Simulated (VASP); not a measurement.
## Fe: relaxation of cell and atoms with PBEsol

The system is Fe.

```
Fe
1.0
     3.66869    0.00000    0.00000
    -1.83435    3.17718    0.00000
     0.00000    0.00000    4.20682
Fe
4
Direct
  0.00000 0.00000 0.25000
  0.00000 0.00000 0.75000
  0.33333 0.66667 0.75000
  0.66667 0.33333 0.25000
```

The cell was built by a generator and needn't be a form met in nature.

| Item | Value |
| --- | --- |
| Program | VASP 6.6.1 |
| Task | relaxation of cell and atoms |
| Functional | PBEsol |
| Potentials or basis | VASP PAW PBE potentials, release 64 (Fe) |
| Cutoff | 600 eV |
| k mesh | 6 × 6 × 4 |
| Occupations | gaussian, width 0.1 eV |
| Spin | no spin polarisation |
| Dipole correction | no |
| Further INCAR settings | ALGO = Normal; EDIFF = 1e-06; IBRION = 2; EDIFFG = -0.04; NSW = 90; ISIF = 3 |

```
Relaxed volume                         : 12.14 Å³/atom
Relaxed cell                           : a = 3.674 Å, b = 3.674 Å, c = 4.152 Å, α = 90.00°, β = 90.00°, γ = 120.00°
Space group after relaxing (to 0.05 Å) : P6_3/mmc (No. 194)
Energy gained by relaxing              : 1.6 meV/atom
Ionic steps                            : 4
Pressure after relaxing                : 0.2 GPa
```

Stress tensor (GPa, compression positive):
```
 0.30  0.00  0.00
 0.00  0.30  0.00
 0.00  0.00 -0.06
```

The path:
| step | energy change (eV) | largest force (eV/Å) | pressure (GPa) | volume (Å³) |
| --- | --- | --- | --- | --- |
| 1 | 0.0000 | 0.0000 | -1.65 | 49.04 |
| 2 | -0.0029 | 0.0000 | 1.99 | 48.14 |
| 3 | -0.0044 | 0.0000 | 0.64 | 48.47 |
| 4 | -0.0066 | 0.0000 | 0.18 | 48.54 |

Final structure:
```
Fe
1.0
     3.67407    0.00000    0.00000
    -1.83704    3.18184    0.00000
     0.00000    0.00000    4.15247
Fe
4
Direct
  0.00000 0.00000 0.25000
  0.00000 0.00000 0.75000
  0.33333 0.66667 0.75000
  0.66667 0.33333 0.25000
```

Levels at points of the mesh, in eV from the Fermi level:
| k point | band 14 | band 15 | band 16 | band 17 | band 18 | band 19 |
| --- | --- | --- | --- | --- | --- | --- |
| (0.00, 0.00, 0.00) | -1.24 | -1.24 | -0.55 | 0.06 | 0.23 | 0.23 |
| (0.50, 0.00, 0.00) | -0.32 | -0.30 | 0.33 | 0.50 | 0.68 | 0.68 |
| (0.00, 0.00, 0.50) | -1.07 | -1.07 | -1.07 | -0.22 | -0.22 | -0.06 |
| (0.50, 0.00, 0.50) | -1.02 | 0.14 | 0.14 | 0.32 | 0.32 | 0.61 |

Run time: 59 s on 1 thread of Intel(R) Xeon(R) 6975P-C (Granite Rapids), on a shared host, peak memory 0.18 GiB.

Caveat: the k mesh is coarse (spacing up to 0.37 Å⁻¹), so the values aren't converged; the bands computed are all filled at some k points, so no gap is given; the PAW data sets were made with another functional, which shifts forces and pressure a little; the run has no spin polarisation. Spin polarisation is off, so any magnetic state and its effect on volume and gap are missing.

A closer look at the VASP input:

There is a warning in the output of the VASP run above:

```
Your highest band is occupied at some k-points! Unless you are
performing a calculation for an insulator or semiconductor, without
unoccupied bands, you have included TOO FEW BANDS!! Please increase
the parameter NBANDS in file INCAR to ensure that the highest band
is unoccupied at all k-points. It is always recommended to include
a few unoccupied bands to accelerate the convergence of
molecular-dynamics runs (even for insulators or semiconductors),
since the presence of unoccupied bands improves wavefunction
prediction and helps to suppress 'band-crossings'.
```

With 20 bands the highest one wasn't always empty. A run without an empty band can't tell whether further states should be occupied, and if they should, its results are off.

The run was repeated with this line in the INCAR, all else as before:

```
NBANDS = 28
```

The warning no longer appears.

|  | first run | second run |
| --- | --- | --- |
| relaxed volume per atom (Å³) | 12.14 | 12.13 |
| relaxed length of the first cell vector (Å) | 3.674 | 3.674 |
| relaxed length of the third cell vector (Å) | 4.152 | 4.152 |

Here the values hardly move, which could only be known by checking.

Both runs used VASP 6.6.1, the later one in a build with local bug fixes. The second took 92 s on one core of an Intel Xeon Platinum 8375C, on a shared host.

The calculation was launched with:

```sh
cat potpaw_PBE.64/Fe/POTCAR > POTCAR
mpirun -np 1 vasp_std > vasp.out
```
